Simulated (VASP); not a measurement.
# Fe in VASP: single point with PBE+D3(BJ)

Aim: the single point of Fe with PBE+D3(BJ).

Program: VASP 6.6.1. These are calculated values, not measurements. Logs are shortened: lines on timing, memory, paths and dates and some standing lists are left out, and cuts for length are marked.

### 1 The cell of the first run

The cell holds a slab with vacuum, 11 atoms: a = 4.059 Å, b = 4.059 Å, c = 25.285 Å, α = 90.00°, β = 90.00°, γ = 120.00°.

### 2 Single point, PBE+D3(BJ), collinear spin, ferromagnetic start

The input, INCAR:

```
SYSTEM = Fe
  ALGO = Normal
  DIPOL = 0.5 0.5 0.495
  EDIFF = 1E-7
  ENCUT = 520
  GGA = PE
  IDIPOL = 3
  ISIF = 2
  ISMEAR = -1
  ISPIN = 2
  IVDW = 12
  LASPH = .TRUE.
  LCHARG = .FALSE.
  LDIPOL = .TRUE.
  LMAXMIX = 4
  LORBIT = 11
  LREAL = .FALSE.
  LWAVE = .FALSE.
  MAGMOM = 2.5 2.5 2.5 2.5 2.5 2.5 2.5 2.5 2.5 2.5 2.5
  NBANDS = 59
  NELM = 150
  PREC = Accurate
  SIGMA = 0.1
```

The input, KPOINTS:

```
k-points
0
G
  8 8 1
  0 0 0
```

The input, POSCAR:

```
Fe
1.0
    4.0587929215      0.0000000000      0.0000000000
   -2.0293964607      3.5150177787      0.0000000000
    0.0000000000      0.0000000000     25.2849763629
Fe
11
Direct
    0.0000000000      0.0000000000      0.3361680026
    0.6666666667      0.3333333333      0.3689344021
    0.3333333333      0.6666666667      0.4017008016
    0.0000000000      0.0000000000      0.4308586226
    0.6666666667      0.3333333333      0.4637689337
    0.3333333333      0.6666666667      0.4965726281
    0.0000000000      0.0000000000      0.5271824543
    0.6666666667      0.3333333333      0.5592619190
    0.3333333333      0.6666666667      0.5941340044
    0.0000000000      0.0000000000      0.6205115606
    0.6666666667      0.3333333333      0.6509249778
```

Potentials or basis: VASP PAW PBE potentials, release 64 (Fe).

Run with:

```sh
$ cat potpaw_PBE.64/Fe/POTCAR > POTCAR
$ mpirun -np 1 vasp_std > vasp.out
```

OUTCAR:

```text
SYSTEM = Fe
   EDIFF = 1E-7
   ENCUT = 520
   GGA = PE
   ISIF = 2
   ISMEAR = -1
   ISPIN = 2
   IVDW = 12
   LASPH = .TRUE.
   LORBIT = 11
   LREAL = .FALSE.
   NELM = 150
   PREC = Accurate
 IVDW          = 12

 ion  position               nearest neighbor table
   1  0.000  0.000  0.336-   4 2.39   2 2.49   2 2.49   2 2.49   3 2.87   3 2.87   3 2.87
   2  0.667  0.333  0.369-   5 2.40   1 2.49   3 2.49   3 2.49   1 2.49   1 2.49   3 2.49   4 2.82
                             4 2.82   4 2.82
   3  0.333  0.667  0.402-   6 2.40   4 2.46   4 2.46   4 2.46   2 2.49   2 2.49   2 2.49   5 2.82
                             5 2.82   5 2.82   1 2.87   1 2.87   1 2.87
   4  0.000  0.000  0.431-   1 2.39   7 2.44   3 2.46   3 2.46   3 2.46   5 2.49   5 2.49   5 2.49
                             2 2.82   2 2.82   2 2.82   6 2.87   6 2.87   6 2.87
   5  0.667  0.333  0.464-   2 2.40   8 2.41   6 2.49   6 2.49   6 2.49   4 2.49   4 2.49   4 2.49
                             3 2.82   3 2.82   3 2.82   7 2.84   7 2.84   7 2.84
   6  0.333  0.667  0.497-   3 2.40   9 2.47   7 2.47   7 2.47   7 2.47   5 2.49   5 2.49   5 2.49
                             8 2.83   8 2.83   8 2.83   4 2.87   4 2.87   4 2.87
   7  0.000  0.000  0.527-  10 2.36   4 2.44   6 2.47   6 2.47   6 2.47   8 2.48   8 2.48   8 2.48
                             5 2.84   5 2.84   5 2.84   9 2.89   9 2.89   9 2.89
   8  0.667  0.333  0.559-  11 2.32   5 2.41   7 2.48   7 2.48   7 2.48   9 2.50   9 2.50   9 2.50
                            10 2.81  10 2.81  10 2.81   6 2.83   6 2.83   6 2.83
   9  0.333  0.667  0.594-  10 2.44  10 2.44  10 2.44   6 2.47   8 2.50   8 2.50   8 2.50  11 2.75
                            11 2.75  11 2.75   7 2.89   7 2.89   7 2.89
  10  0.000  0.000  0.621-   7 2.36   9 2.44   9 2.44   9 2.44  11 2.47  11 2.47  11 2.47   8 2.81
                             8 2.81   8 2.81
  11  0.667  0.333  0.651-   8 2.32  10 2.47  10 2.47  10 2.47   9 2.75   9 2.75   9 2.75

  LATTYP: Found a hexagonal cell.
 ALAT       =     4.0587929215
 C/A-ratio  =     6.2296788360

  Lattice vectors:

 A1 = (   4.0587929215,   0.0000000000,   0.0000000000)
 A2 = (  -2.0293964607,   3.5150177787,   0.0000000000)
 A3 = (   0.0000000000,   0.0000000000,  25.2849763629)

Analysis of symmetry for initial positions (statically):
=====================================================================
 Subroutine PRICEL returns:
 Original cell was already a primitive cell.

 Routine SETGRP: Setting up the symmetry group for a
 hexagonal supercell.

 Subroutine GETGRP returns: Found  6 space group operations
 (whereof  6 operations were pure point group operations)
 out of a pool of 24 trial point group operations.

The static configuration has the point symmetry C_3v.

Analysis of symmetry for dynamics (positions and initial velocities):
=====================================================================
 Subroutine PRICEL returns:
 Original cell was already a primitive cell.

 Routine SETGRP: Setting up the symmetry group for a
 hexagonal supercell.

 Subroutine GETGRP returns: Found  6 space group operations
 (whereof  6 operations were pure point group operations)
 out of a pool of 24 trial point group operations.

The dynamic configuration has the point symmetry C_3v.

Analysis of structural, dynamic, and magnetic symmetry:
=====================================================================
 Subroutine PRICEL returns:
 Original cell was already a primitive cell.

 Routine SETGRP: Setting up the symmetry group for a
 hexagonal supercell.

 Subroutine GETGRP returns: Found  6 space group operations
 (whereof  6 operations were pure point group operations)
 out of a pool of 24 trial point group operations.

The overall configuration has the point symmetry C_3v.

 Subroutine INISYM returns: Found  6 space group operations
 (whereof  6 operations are pure point group operations),
 and found     1 'primitive' translations

----------------------------------------------------------------------------------------

                                     Primitive cell

  volume of cell :     360.7339

  direct lattice vectors                    reciprocal lattice vectors
     4.058792922  0.000000000  0.000000000     0.246378670  0.142246791  0.000000000
    -2.029396461  3.515017779  0.000000000     0.000000000  0.284493582  0.000000000
     0.000000000  0.000000000 25.284976363     0.000000000  0.000000000  0.039549177
[... 92 lines left out ...]
   NFREE  =      0    steps in history (QN), initial steepest desc. (CG)
   ISIF   =      2    stress and relaxation
   ISYM   =      2    0-nonsym 1-usesym 2-fastsym
   POTIM  = 0.5000    time-step for ionic-motion
   TEBEG  =    0.0;   TEEND  =   0.0 temperature during run
   PSTRESS=    0.0 pullay stress
   NELECT =      88.0000    total number of electrons
   NUPDOWN=      -1.0000    fix difference up-down
   EMIN   =  10.00;   EMAX   =-10.00  energy-range for DOS
   EFERMI =   0.00;   METHOD = LEGACY
   ISMEAR =    -1;   SIGMA  =   0.10  broadening in eV -4-tet -1-fermi 0-gaus
   EFERMI_NEDOS =   21; number of points for ismear=-14 and -15
   IALGO  =     38    algorithm
   IMIX   =      4    mixing-type and parameters
     AMIX     =   0.40;   BMIX     =  1.00
     AMIX_MAG =   1.60;   BMIX_MAG =  1.00
  volume/ion in A,a.u.               =      32.79       221.30
  Fermi-wavevector in a.u.,A,eV,Ry     =   1.022916  1.933031 14.236559  1.046358
  Thomas-Fermi vector in A             =   2.156621
   LORBIT       =     11    0 simple, 1 ext, 2 COOP (PROOUT), +10 PAW based schemes
   GGA     = PE    functional components
   LHFCALC =     F    Hartree Fock is set to
   AEXX    =    0.0000 exact exchange contribution
   IVDW    =    12    specifies the selected vdW correction
   LEPSILON=     F    determine dielectric tensor
   LRPA    =     F    only Hartree local field effects (RPA)
 spin polarized calculation
  energy-cutoff  :      520.00
  volume of cell :      360.73
 maximum number of plane-waves:      9771
   NGX = 15   NGY = 15   NGZ = 95

 dipolmoment           0.000000      0.000000     -0.001073 electrons x Angstroem

 number of electron      88.0000074 magnetization      27.1660596

 dipolmoment           0.000000      0.000000      0.008045 electrons x Angstroem

 Free energy of the ion-electron system (eV)
  ---------------------------------------------------
  ext. energy  EPLUGINS =         0.00000000
  ---------------------------------------------------
  free energy    TOTEN  =       -85.97736122 eV

  energy without entropy =      -85.56662401  energy(sigma->0) =      -85.77199262

 E-fermi :  -0.4170     XC(G=0):  -5.4546

 val. band max:       -0.4173341554   @ k =   0.3750   0.2500   0.0000
 cond. band min:      -0.3985340585   @ k =   0.5000   0.0000   0.0000
 fundamental gap:      0.0188000970
 Fermi energy:        -0.4169503567

 spin component 1

 k-point     1 :       0.0000    0.0000    0.0000
  band No.  band energies     occupation
      1      -8.4174      1.00000
      2      -7.3213      1.00000
      3      -5.7325      1.00000
      4      -5.0526      1.00000
      5      -5.0526      1.00000
      6      -4.6305      1.00000
[... 579 lines left out ...]
     55      -0.7360      0.96046
     56      -0.5388      0.77188
 Fermi energy:        -0.4169503567

 spin component 2

 k-point     1 :       0.0000    0.0000    0.0000
  band No.  band energies     occupation
      1      -8.2200      1.00000
      2      -7.0589      1.00000
      3      -5.3410      1.00000
      4      -3.5627      1.00000
      5      -3.1776      1.00000
      6      -3.1776      1.00000
[... 579 lines left out ...]
     55       1.6500      0.00000
     56       1.8611      0.00000
 [bands above 56 left out]

------------------------ aborting loop because EDIFF is reached ----------------------------------------

 vacuum level on the upper side and lower side of the slab       (xc-potential included)         0.051        -0.048

 Edisp (eV)   -3.14883

 E8    (eV) :    -1.4555

  FORCE on cell =-STRESS in cart. coord.  units (eV):
  Direction    XX          YY          ZZ          XY          YZ          ZX
  --------------------------------------------------------------------------------------
  -------------------------------------------------------------------------------------
  Total      -7.06648    -7.06648    -1.57658    -0.00000    -0.00000    -0.00000
  in kB     -31.38534   -31.38534    -7.00229    -0.00000    -0.00000    -0.00000
  external pressure =      -23.26 kB  Pullay stress =        0.00 kB

 VOLUME and BASIS-vectors are now :
 -----------------------------------------------------------------------------
  energy-cutoff  :      520.00
  volume of cell :      360.73
      direct lattice vectors                 reciprocal lattice vectors
     4.058792922  0.000000000  0.000000000     0.246378670  0.142246791  0.000000000
    -2.029396461  3.515017779  0.000000000     0.000000000  0.284493582  0.000000000
     0.000000000  0.000000000 25.284976363     0.000000000  0.000000000  0.039549177

 POSITION                                       TOTAL-FORCE (eV/Angst)
 -----------------------------------------------------------------------------------
      0.00000      0.00000      8.50000        -0.000000     -0.000000      0.757571
      2.02940      1.17167      9.32850        -0.000000      0.000000      0.262884
     -0.00000      2.34335     10.15700        -0.000000      0.000000     -0.987536
      0.00000      0.00000     10.89425         0.000000     -0.000000     -0.014973
      2.02940      1.17167     11.72639        -0.000000      0.000000     -0.013389
     -0.00000      2.34335     12.55583        -0.000000      0.000000      0.002275
      0.00000      0.00000     13.32980        -0.000000      0.000000      0.000693
      2.02940      1.17167     14.14092         0.000000     -0.000000      0.016210
     -0.00000      2.34335     15.02266        -0.000000     -0.000000     -0.019543
      0.00000      0.00000     15.68962         0.000000     -0.000000     -0.000083
      2.02940      1.17167     16.45862        -0.000000      0.000000     -0.004108
 -----------------------------------------------------------------------------------
    total drift:                                0.000000     -0.000000     -0.000099

  FREE ENERGIE OF THE ION-ELECTRON SYSTEM (eV)
  ---------------------------------------------------
  free  energy   TOTEN  =       -89.1261890197 eV

  energy  without entropy=      -88.7154518047  energy(sigma->0) =      -88.92082041

 vacuum level on the upper side and lower side of the slab         3.487         3.384

 total charge

# of ion       s       p       d       tot
------------------------------------------
    1        0.449   0.258   6.190   6.897
    2        0.476   0.424   6.247   7.148
    3        0.474   0.487   6.202   7.163
    4        0.481   0.526   6.252   7.259
    5        0.483   0.527   6.238   7.249
    6        0.477   0.525   6.240   7.242
    7        0.484   0.526   6.252   7.262
    8        0.484   0.535   6.251   7.271
    9        0.474   0.490   6.199   7.164
   10        0.491   0.450   6.275   7.216
   11        0.467   0.291   6.210   6.969
--------------------------------------------------
tot          5.242   5.041  68.558  78.840

 magnetization (x)

# of ion       s       p       d       tot
------------------------------------------
    1        0.013   0.009   2.861   2.882
    2       -0.009  -0.019   2.468   2.439
    3       -0.010  -0.042   2.536   2.484
    4       -0.014  -0.054   2.338   2.269
    5       -0.013  -0.057   2.337   2.267
    6       -0.016  -0.056   2.315   2.243
    7       -0.013  -0.054   2.298   2.231
    8       -0.015  -0.057   2.336   2.265
    9       -0.009  -0.045   2.534   2.481
   10       -0.011  -0.020   2.362   2.332
   11        0.007   0.006   2.805   2.819
--------------------------------------------------
tot         -0.089  -0.389  27.189  26.711
```

Run time: 27 min. Hardware: 1 thread of Intel Xeon 6975P-C (Granite Rapids), shared host; peak memory 0.71 GiB.

Results:

```yaml
Free_energy: -89.1262 eV
Largest_force: 0.988 eV/Å
Net_moment: 27.17 μB per cell
Site_moments: Fe +2.88, +2.44, +2.48, +2.27, +2.24, +2.23, +2.33, +2.82 (equal values listed once) μB
Valence_electrons_inside_the_program's_atomic_spheres: Fe 6.90, 7.15, 7.16, 7.26, 7.25, 7.24, 7.27, 7.22, 6.97 (equal values listed once)
Dispersion_energy_per_atom: -0.286 eV
```

Forces on the atoms (eV/Å):
```
Fe   0.000  0.000  0.758
Fe   0.000  0.000  0.263
Fe   0.000  0.000 -0.988
Fe   0.000  0.000 -0.015
Fe   0.000  0.000 -0.013
Fe   0.000  0.000  0.002
Fe   0.000  0.000  0.001
Fe   0.000  0.000  0.016
Fe   0.000  0.000 -0.020
Fe   0.000  0.000  0.000
Fe   0.000  0.000 -0.004
```

Caveat: the highest band isn't always empty, so the run may have too few bands.

In VASP's log, the TOTEN of an electronic step leaves out the dispersion correction, which the final TOTEN includes.

Checking the settings:

There is a warning in the output of the VASP run above:

```
Your highest band is occupied at some k-points! Unless you are
performing a calculation for an insulator or semiconductor, without
unoccupied bands, you have included TOO FEW BANDS!! Please increase
the parameter NBANDS in file INCAR to ensure that the highest band
is unoccupied at all k-points. It is always recommended to include
a few unoccupied bands to accelerate the convergence of
molecular-dynamics runs (even for insulators or semiconductors),
since the presence of unoccupied bands improves wavefunction
prediction and helps to suppress 'band-crossings'.
```

With 59 bands the highest one wasn't always empty. A run without an empty band can't tell whether further states should be occupied, and if they should, its results are off.

So the calculation was run again with this line in the INCAR, all else as before:

```
NBANDS = 83
```

The warning no longer appears.

|  | first run | second run |
| --- | --- | --- |
| energy per atom, σ → 0 (eV) | -8.0837 | -8.0836 |
| pressure (GPa) | -2.33 | -2.30 |
| size of the cell's net moment (μB) | 27.17 | 27.21 |
| largest force on an atom (eV/Å) | 0.988 | 0.990 |

Here the values hardly move, which could only be known by checking.

Both runs used VASP 6.6.1, the later one in a build with local bug fixes. The second took 37 min on one core of an Intel Xeon 6975P-C, on a shared host.
